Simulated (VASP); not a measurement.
# What goes wrong when the gap of FeS2 (Marcasite) is computed with a bad input, part 2 of 2

Some runs for the gap of FeS2 (Marcasite) get a fault in the input on purpose. Which of them show, and how? The starting structure is a measured crystal structure from the Crystallography Open Database. Cell and atoms stay as given unless a step says otherwise.

VASP 6.6.1.

Results so far: reference 0.676 eV; a k mesh far too coarse and no band path 0.736 eV.

**4. Bands with no empty bands**

Level of this step: LDA, spin-polarised from an antiferromagnetic start; plane waves and PAW (Fe, S) (VASP).

A slip made on purpose: no empty bands. Against step 2 the input has NBANDS = 20 and no band path (also changed: NELM).

Input file INCAR:

```
SYSTEM = FeS2
PREC = Accurate
ENCUT = 350
EDIFF = 1E-06
NELM = 60
ISMEAR = 0
SIGMA = 0.03
LREAL = .FALSE.
ALGO = Normal
GGA = CA
NBANDS = 20
ISPIN = 2
MAGMOM = 3 -3 0 0 0 0
LMAXMIX = 4
LORBIT = 11
LWAVE = .FALSE.
LCHARG = .FALSE.
KPAR = 4
```

Input file POSCAR:

```
FeS2
1.0
    4.4446000000      0.0000000000      0.0000000000
    0.0000000000      5.4246000000      0.0000000000
    0.0000000000      0.0000000000      3.3864000000
Fe S
2 4
Direct
    0.5000000000      0.5000000000      0.5000000000
    0.0000000000      0.0000000000      0.0000000000
    0.2996000000      0.8787000000      0.5000000000
    0.7004000000      0.1213000000      0.5000000000
    0.7996000000      0.6213000000      0.0000000000
    0.2004000000      0.3787000000      0.0000000000
```

Input file KPOINTS:

```
Automatic mesh
0
Gamma
6 4 6
0 0 0
```

The projector-augmented-wave data sets are Fe and S (LDA family, release 64).

The run is started by

```
$ mpirun -np 4 vasp_std
```

The log of the run:

```text
[... set-up lines as in an earlier step ...]
 entering main loop
       N       E                     dE             d eps       ncg     rms          rms(c)
DAV:   1     0.323995693239E+03    0.32400E+03   -0.13977E+04  3840   0.153E+03
DAV:   2     0.169725610011E+02   -0.30702E+03   -0.30702E+03  3848   0.431E+02
DAV:   3    -0.381701383343E+02   -0.55143E+02   -0.55143E+02  6428   0.171E+02
DAV:   4    -0.433186238122E+02   -0.51485E+01   -0.51485E+01  5980   0.536E+01
[...]
DAV:  14    -0.418137220984E+02    0.28280E-04   -0.10804E-04  6256   0.891E-02    0.570E-02
DAV:  15    -0.418137104990E+02    0.11599E-04   -0.75684E-05  6704   0.759E-02    0.198E-02
DAV:  16    -0.418137104832E+02    0.15761E-07   -0.18187E-06  2136   0.153E-02
 -----------------------------------------------------------------------------
|                                                                             |
|           W    W    AA    RRRRR   N    N  II  N    N   GGGG   !!!           |
|           W    W   A  A   R    R  NN   N  II  NN   N  G    G  !!!           |
|           W    W  A    A  R    R  N N  N  II  N N  N  G       !!!           |
|           W WW W  AAAAAA  RRRRR   N  N N  II  N  N N  G  GGG   !            |
|           WW  WW  A    A  R   R   N   NN  II  N   NN  G    G                |
|           W    W  A    A  R    R  N    N  II  N    N   GGGG   !!!           |
|                                                                             |
|     Your highest band is occupied at some k-points! Unless you are          |
|     performing a calculation for an insulator or semiconductor, without     |
|     unoccupied bands, you have included TOO FEW BANDS!! Please increase     |
|     the parameter NBANDS in file INCAR to ensure that the highest band      |
|     is unoccupied at all k-points. It is always recommended to include      |
|     a few unoccupied bands to accelerate the convergence of                 |
|     molecular-dynamics runs (even for insulators or semiconductors),        |
|     since the presence of unoccupied bands improves wavefunction            |
|     prediction and helps to suppress 'band-crossings'.                      |
|                                                                             |
 -----------------------------------------------------------------------------

   1 F= -.41813710E+02 E0= -.41813710E+02  d E =-.271502E-16  mag=    -0.0000
```

The job ended after 74 s (4 MPI ranks of AMD EPYC 7R43, shared host; peak memory 0.64 GiB).

From OUTCAR (step 4):

```text
  Total       -5.3960535     -5.9164258     -5.7870308      0.0000000      0.0000000      0.0000000
  in kB     -105.8883477   -116.0997675   -113.5606109      0.0000000      0.0000000      0.0000000
  external PRESSURE =    -111.8495754 kB  Pullay stress =       0.0000000 kB

 POSITION                                       TOTAL-FORCE (eV/Angst)
 -----------------------------------------------------------------------------------
      2.22230      2.71230      1.69320         0.000000      0.000000      0.000000
      0.00000      0.00000      0.00000         0.000000      0.000000      0.000000
      1.33160      4.76660      1.69320        -0.462997     -0.272758      0.000000
      3.11300      0.65800      1.69320         0.462997      0.272758      0.000000
      3.55390      3.37030      0.00000        -0.462997      0.272758      0.000000
      0.89070      2.05430      0.00000         0.462997     -0.272758      0.000000
 -----------------------------------------------------------------------------------
    total drift:                                0.000000      0.000000      0.000000

  FREE ENERGIE OF THE ION-ELECTRON SYSTEM (eV)
  ---------------------------------------------------
  free  energy   TOTEN  =       -41.8137104832 eV

  energy  without entropy=      -41.8137104832  energy(sigma->0) =      -41.81371048

 magnetization (x)
# of ion       s       p       d       tot
------------------------------------------
    1        0.000   0.000   0.000   0.000
    2       -0.000  -0.000  -0.000  -0.000
    3       -0.000  -0.000   0.000  -0.000
    4       -0.000  -0.000   0.000  -0.000
    5        0.000   0.000   0.000   0.000
    6        0.000   0.000   0.000   0.000
--------------------------------------------------
tot          0.000   0.000   0.000   0.000

[... 1 part as in an earlier step ...]

[... 2 further parts left out ...]
[key lines of the parts left out:]
E-fermi :   7.7708
```

The run converges, yet it holds no empty band, so no gap can be read from it.

**5. Bands with one electron missing**

A slip made on purpose: one electron missing. Against step 2 the input has NELECT = 39 (also changed: NELM).

INCAR: that of step 4 with these lines changed.

```diff
@@ -10,3 +10,3 @@
 GGA = CA
-NBANDS = 20
+NBANDS = 39
 ISPIN = 2
@@ -18 +18,2 @@
 KPAR = 4
+NELECT = 39
```

POSCAR is that of step 4.

KPOINTS is that of step 4.

Input file KPOINTS_OPT:

```
Line mode
8
Line-mode
Reciprocal
  0.00000000   0.00000000   0.00000000 GAMMA
  0.00000000   0.00000000   0.50000000 X

  0.00000000   0.00000000   0.50000000 X
  0.50000000   0.00000000   0.50000000 S

  0.50000000   0.00000000   0.50000000 S
  0.50000000   0.00000000   0.00000000 Y

  0.50000000   0.00000000   0.00000000 Y
  0.00000000   0.00000000   0.00000000 GAMMA

  0.00000000   0.00000000   0.00000000 GAMMA
  0.00000000   0.50000000   0.00000000 Z

  0.00000000   0.50000000   0.00000000 Z
  0.00000000   0.50000000   0.50000000 U

  0.00000000   0.50000000   0.50000000 U
  0.50000000   0.50000000   0.50000000 R

  0.50000000   0.50000000   0.50000000 R
  0.50000000   0.50000000   0.00000000 T

  0.50000000   0.50000000   0.00000000 T
  0.00000000   0.50000000   0.00000000 Z

  0.50000000   0.00000000   0.00000000 Y
  0.50000000   0.50000000   0.00000000 T

  0.00000000   0.50000000   0.50000000 U
  0.00000000   0.00000000   0.50000000 X

  0.50000000   0.00000000   0.50000000 S
  0.50000000   0.50000000   0.50000000 R
```

The run is started by

```
$ mpirun -np 4 vasp_std
```

The log of the run:

```text
[... set-up lines as in an earlier step ...]
 entering main loop
       N       E                     dE             d eps       ncg     rms          rms(c)
DAV:   1     0.242002988168E+03    0.24200E+03   -0.12213E+04  7608   0.752E+02
DAV:   2    -0.269791676751E+02   -0.26898E+03   -0.24579E+03  8013   0.222E+02
DAV:   3    -0.523907594643E+02   -0.25412E+02   -0.24246E+02  9145   0.773E+01
DAV:   4    -0.533008948545E+02   -0.91014E+00   -0.90413E+00  9438   0.159E+01
DAV:   5    -0.533370801644E+02   -0.36185E-01   -0.36173E-01 10088   0.308E+00BRMIX: very serious problems
 the old and the new charge density differ
 old charge density:    40.00000 new   39.00000
BRMIX: very serious problems
 the old and the new charge density differ
 old charge density:    40.00000 new   39.00000
BRMIX: very serious problems
 the old and the new charge density differ
 old charge density:    40.00000 new   39.00000
BRMIX: very serious problems
 the old and the new charge density differ
 old charge density:    40.00000 new   39.00000
    0.313E+01
[...]
DAV:  15    -0.491657329200E+02    0.12902E-05   -0.10625E-05  9869   0.231E-02    0.315E-02
DAV:  16    -0.491657327234E+02    0.19659E-06   -0.14826E-06  6690   0.863E-03
   1 F= -.49165733E+02 E0= -.49164536E+02  d E =-.239260E-02  mag=    -0.0000
 Start KPOINTS_OPT (optional k-point list driver)
k-point batch [1-48\96]
       N       E                     dE             ncg
DAV:   1     0.173034521889E+05   -0.12490E+05     7592
DAV:   2     0.485631900410E+04   -0.12447E+05     8027
DAV:   3     0.371704648041E+04   -0.11393E+04     9005
DAV:   4     0.367991346695E+04   -0.37133E+02     9293
[...]
DAV:   8     0.367863847570E+04   -0.11423E-03     8803
DAV:   9     0.367863846896E+04   -0.67406E-05     6626
DAV:  10     0.367863846834E+04   -0.61494E-06     5759
k-point batch [49-96\96]
       N       E                     dE             ncg
DAV:   1     0.172215250220E+05   -0.28164E+05     7632
DAV:   2     0.489462490394E+04   -0.12327E+05     8013
DAV:   3     0.375666877788E+04   -0.11380E+04     8911
DAV:   4     0.371947787869E+04   -0.37191E+02     9183
[...]
DAV:   8     0.371820083026E+04   -0.13958E-03     8595
DAV:   9     0.371820082177E+04   -0.84818E-05     6637
DAV:  10     0.371820082107E+04   -0.70403E-06     5701
```

Run time: 3.6 min. Hardware: 4 MPI ranks; peak memory 1.2 GiB.

From OUTCAR (step 5):

```text
  Total      -17.3818352    -18.4668796    -20.1181187      0.0000000      0.0000000      0.0000000
  in kB     -341.0888741   -362.3810200   -394.7837722      0.0000000      0.0000000      0.0000000
  external PRESSURE =    -366.0845554 kB  Pullay stress =       0.0000000 kB

 POSITION                                       TOTAL-FORCE (eV/Angst)
 -----------------------------------------------------------------------------------
      2.22230      2.71230      1.69320         0.000000     -0.000000      0.000000
      0.00000      0.00000      0.00000         0.000000     -0.000000      0.000000
      1.33160      4.76660      1.69320         0.090342     -0.381287      0.000000
      3.11300      0.65800      1.69320        -0.090342      0.381287      0.000000
      3.55390      3.37030      0.00000         0.090342      0.381287      0.000000
      0.89070      2.05430      0.00000        -0.090342     -0.381287      0.000000
 -----------------------------------------------------------------------------------
    total drift:                                0.000000      0.000000      0.000000

  FREE ENERGIE OF THE ION-ELECTRON SYSTEM (eV)
  ---------------------------------------------------
  free  energy   TOTEN  =       -49.1657327234 eV

  energy  without entropy=      -49.1633401223  energy(sigma->0) =      -49.16453642

 magnetization (x)
# of ion       s       p       d       tot
------------------------------------------
    1        0.002   0.009   0.413   0.423
    2       -0.002  -0.009  -0.413  -0.423
    3        0.000  -0.010   0.000  -0.010
    4        0.000  -0.010   0.000  -0.010
    5       -0.000   0.010   0.000   0.010
    6       -0.000   0.010   0.000   0.010
--------------------------------------------------
tot          0.000   0.000   0.000   0.000

[... 2 parts as in an earlier step ...]

[... 1 further part left out ...]
[key lines of the parts left out:]
E-fermi :   7.1380
```

With one electron missing there is no gap to read, since by its occupations the run counts as a metal (its levels may still leave one).

**6. Bands with a wide metal-type smearing**

A slip made on purpose: a wide metal-type smearing. Against step 2 the input has ISMEAR = 1 and SIGMA = 1 (also changed: NELM).

INCAR: that of step 5 with these lines changed.

```diff
@@ -5,4 +5,4 @@
 NELM = 60
-ISMEAR = 0
-SIGMA = 0.03
+ISMEAR = 1
+SIGMA = 1
 LREAL = .FALSE.
@@ -18,2 +18 @@
 KPAR = 4
-NELECT = 39
```

POSCAR is that of step 5.

KPOINTS is that of step 5.

KPOINTS_OPT is that of step 5.

The run is started by

```
$ mpirun -np 4 vasp_std
```

The log of the run:

```text
[... set-up lines as in an earlier step ...]
 entering main loop
       N       E                     dE             d eps       ncg     rms          rms(c)
DAV:   1     0.261593628870E+03    0.26159E+03   -0.12837E+04  7608   0.789E+02
DAV:   2    -0.167446760053E+02   -0.27834E+03   -0.25486E+03  8013   0.229E+02
DAV:   3    -0.429355089138E+02   -0.26191E+02   -0.25035E+02  9145   0.796E+01
DAV:   4    -0.438857928353E+02   -0.95028E+00   -0.94346E+00  9438   0.163E+01
[...]
DAV:  13    -0.414869102453E+02    0.18288E-04   -0.54583E-05 10783   0.466E-02    0.875E-02
DAV:  14    -0.414869003327E+02    0.99126E-05   -0.22427E-05 11838   0.539E-02    0.237E-02
DAV:  15    -0.414868998732E+02    0.45951E-06   -0.34789E-06  7825   0.120E-02
   1 F= -.41486900E+02 E0= -.41720982E+02  d E =0.702247E+00  mag=    -0.0000
 Start KPOINTS_OPT (optional k-point list driver)
k-point batch [1-48\96]
       N       E                     dE             ncg
DAV:   1     0.188067769629E+05   -0.12135E+05     7584
DAV:   2     0.564663884158E+04   -0.13160E+05     8027
DAV:   3     0.444237072878E+04   -0.12043E+04     9017
DAV:   4     0.440249040098E+04   -0.39880E+02     9322
[...]
DAV:   8     0.440106647390E+04   -0.13480E-03     8740
DAV:   9     0.440106646655E+04   -0.73579E-05     6721
DAV:  10     0.440106646599E+04   -0.55696E-06     5759
k-point batch [49-96\96]
       N       E                     dE             ncg
DAV:   1     0.187119042802E+05   -0.28478E+05     7624
DAV:   2     0.566838145669E+04   -0.13044E+05     8006
DAV:   3     0.446547080248E+04   -0.12029E+04     8978
DAV:   4     0.442598845383E+04   -0.39482E+02     9218
[...]
DAV:   8     0.442457018679E+04   -0.14604E-03     8673
DAV:   9     0.442457017802E+04   -0.87707E-05     6566
DAV:  10     0.442457017729E+04   -0.72535E-06     5729
```

It took 3.8 min on 4 MPI ranks; peak memory 1.2 GiB; 15 min of CPU time.

From OUTCAR (step 6):

```text
  Total       -5.5437913     -6.4788236     -6.6828213      0.0000000      0.0000000      0.0000000
  in kB     -108.7874501   -127.1358643   -131.1389715      0.0000000      0.0000000      0.0000000
  external PRESSURE =    -122.3540953 kB  Pullay stress =       0.0000000 kB

 POSITION                                       TOTAL-FORCE (eV/Angst)
 -----------------------------------------------------------------------------------
      2.22230      2.71230      1.69320        -0.000000     -0.000000      0.000000
      0.00000      0.00000      0.00000        -0.000000     -0.000000      0.000000
      1.33160      4.76660      1.69320        -0.416311     -0.346807      0.000000
      3.11300      0.65800      1.69320         0.416311      0.346807     -0.000000
      3.55390      3.37030      0.00000        -0.416311      0.346807      0.000000
      0.89070      2.05430      0.00000         0.416311     -0.346807     -0.000000
 -----------------------------------------------------------------------------------
    total drift:                                0.000000      0.000000      0.000000

  FREE ENERGIE OF THE ION-ELECTRON SYSTEM (eV)
  ---------------------------------------------------
  free  energy   TOTEN  =       -41.4868998732 eV

  energy  without entropy=      -42.1891469521  energy(sigma->0) =      -41.72098223

 magnetization (x)
# of ion       s       p       d       tot
------------------------------------------
    1        0.000   0.000   0.001   0.001
    2       -0.000  -0.000  -0.001  -0.001
    3       -0.000   0.000   0.000   0.000
    4       -0.000   0.000   0.000   0.000
    5        0.000  -0.000   0.000  -0.000
    6        0.000  -0.000   0.000  -0.000
--------------------------------------------------
tot          0.000   0.000   0.000   0.000

[... 2 parts as in an earlier step ...]

[... 1 further part left out ...]
[key lines of the parts left out:]
E-fermi :   8.0579
```

With a wide metal-type smearing the gap is 0.681 eV, +0.006 eV from the reference.

**7. Bands with spin polarisation switched off**

A slip made on purpose: spin polarisation switched off. Against step 2 the input has no ISPIN and no MAGMOM (also changed: NBANDS and LMAXMIX).

Input file INCAR:

```
SYSTEM = FeS2
PREC = Accurate
ENCUT = 350
EDIFF = 1E-06
NELM = 100
ISMEAR = 0
SIGMA = 0.03
LREAL = .FALSE.
ALGO = Normal
GGA = CA
NBANDS = 36
LORBIT = 11
LWAVE = .FALSE.
LCHARG = .FALSE.
KPAR = 4
```

POSCAR is that of step 6.

KPOINTS is that of step 6.

KPOINTS_OPT is that of step 6.

The run is started by

```
$ mpirun -np 4 vasp_std
```

The log of the run:

```text
[... set-up lines as in an earlier step ...]
 entering main loop
       N       E                     dE             d eps       ncg     rms          rms(c)
DAV:   1     0.261782712950E+03    0.26178E+03   -0.12956E+04  3472   0.850E+02
DAV:   2    -0.174900401957E+02   -0.27927E+03   -0.25838E+03  3600   0.244E+02
DAV:   3    -0.440020099510E+02   -0.26512E+02   -0.25216E+02  4292   0.846E+01
DAV:   4    -0.450846410909E+02   -0.10826E+01   -0.10737E+01  4448   0.183E+01
[...]
DAV:  12    -0.418137281047E+02    0.14926E-03   -0.25483E-04  5548   0.187E-01    0.946E-02
DAV:  13    -0.418137105258E+02    0.17579E-04   -0.72538E-05  5228   0.474E-02    0.379E-02
DAV:  14    -0.418137107233E+02   -0.19751E-06   -0.30218E-06  3396   0.118E-02
   1 F= -.41813711E+02 E0= -.41813711E+02  d E =-.272927E-13
 Start KPOINTS_OPT (optional k-point list driver)
k-point batch [1-48\96]
       N       E                     dE             ncg
DAV:   1     0.191121287346E+05   -0.12256E+05     3496
DAV:   2     0.570582872040E+04   -0.13406E+05     3652
DAV:   3     0.444940042561E+04   -0.12564E+04     4288
DAV:   4     0.440324181209E+04   -0.46159E+02     4352
[...]
DAV:   8     0.440152199116E+04   -0.13993E-03     4108
DAV:   9     0.440152198213E+04   -0.90317E-05     3252
DAV:  10     0.440152198162E+04   -0.51513E-06     2452
k-point batch [49-96\96]
       N       E                     dE             ncg
DAV:   1     0.189080809966E+05   -0.28560E+05     3472
DAV:   2     0.570588758789E+04   -0.13202E+05     3672
DAV:   3     0.447354126133E+04   -0.12323E+04     4164
DAV:   4     0.442753983069E+04   -0.46001E+02     4260
[...]
DAV:   8     0.442577212435E+04   -0.12341E-03     3976
DAV:   9     0.442577211626E+04   -0.80861E-05     3136
DAV:  10     0.442577211582E+04   -0.43657E-06     2508
```

Run time: 98 s. Hardware: 4 MPI ranks; peak memory 0.74 GiB.

OUTCAR, selected parts (step 7):

```text
  Total       -5.3868751     -5.9070882     -5.7771217      0.0000000      0.0000000      0.0000000
  in kB     -105.7082382   -115.9165329   -113.3661611      0.0000000      0.0000000      0.0000000
  external PRESSURE =    -111.6636441 kB  Pullay stress =       0.0000000 kB

 POSITION                                       TOTAL-FORCE (eV/Angst)
 -----------------------------------------------------------------------------------
      2.22230      2.71230      1.69320         0.000000      0.000000      0.000000
      0.00000      0.00000      0.00000         0.000000      0.000000      0.000000
      1.33160      4.76660      1.69320        -0.462973     -0.272752      0.000000
      3.11300      0.65800      1.69320         0.462973      0.272752     -0.000000
      3.55390      3.37030      0.00000        -0.462973      0.272752      0.000000
      0.89070      2.05430      0.00000         0.462973     -0.272752     -0.000000
 -----------------------------------------------------------------------------------
    total drift:                                0.000000      0.000000      0.000000

  FREE ENERGIE OF THE ION-ELECTRON SYSTEM (eV)
  ---------------------------------------------------
  free  energy   TOTEN  =       -41.8137107233 eV

  energy  without entropy=      -41.8137107233  energy(sigma->0) =      -41.81371072

[... 1 part as in an earlier step ...]

[... 2 further parts left out ...]
[key lines of the parts left out:]
E-fermi :   7.7508
```

With spin polarisation switched off the gap is 0.675 eV, +0.000 eV from the reference.

**8. The runs compared**

```csv
run,gap (eV),change (eV),core minutes
reference,0.676,-,12.5
a k mesh far too coarse and no band path,0.736,0.061,0.293
no empty bands,-,-,4.93
one electron missing,none,-,14.3
a wide metal-type smearing,0.681,0.006,15.3
spin polarisation switched off,0.675,0.0,6.53
```

Core minutes are wall time times ranks of the run shown, on a shared host.

**9. Summary of results**

```
reference gap                                     : 0.676 eV
gap with a k mesh far too coarse and no band path : 0.736 eV
gap with one electron missing                     : none to read from the occupations
gap with a wide metal-type smearing               : 0.681 eV
gap with spin polarisation switched off           : 0.675 eV
run with no empty bands                           : converged
```

What this shows: The run without empty bands converged, and still can't show a gap. Finished, but with signs in the output that stand out against the reference: a k mesh far too coarse and no band path, with the gap changed by +0.06 eV (signs: a stress of up to 29.2 GPa and forces of up to 4.11 eV/Å); one electron missing, with no gap to read, since by its occupations the run counts as a metal (its levels may still leave one) (signs: a warning on the charge density, a largest site moment of 0.42 μB against 0.00 μB and a stress of up to 39.5 GPa); a wide metal-type smearing, with the gap changed by +0.01 eV (signs: a stress that differs by up to 1.7 GPa and a large entropy term in the energy). Little came of spin polarisation switched off in this material. The reference holds hardly any moment itself, so leaving spin out changes little against it; other magnetic starts weren't tried. Further runs on this material are not shown.

[Lines on the potential files, build, host, timing and source positions are cut from VASP's logs without a mark.]

[Logs are printed without paths, hosts, clocks, repeated set-up lines and the standing remarks that a program may print on its own settings, such as how far it seeks lower states.]

[Hosts, paths, dates, database ids (printed as entryN), source tags and the programs' standing remarks are cut or masked in the printed files.]
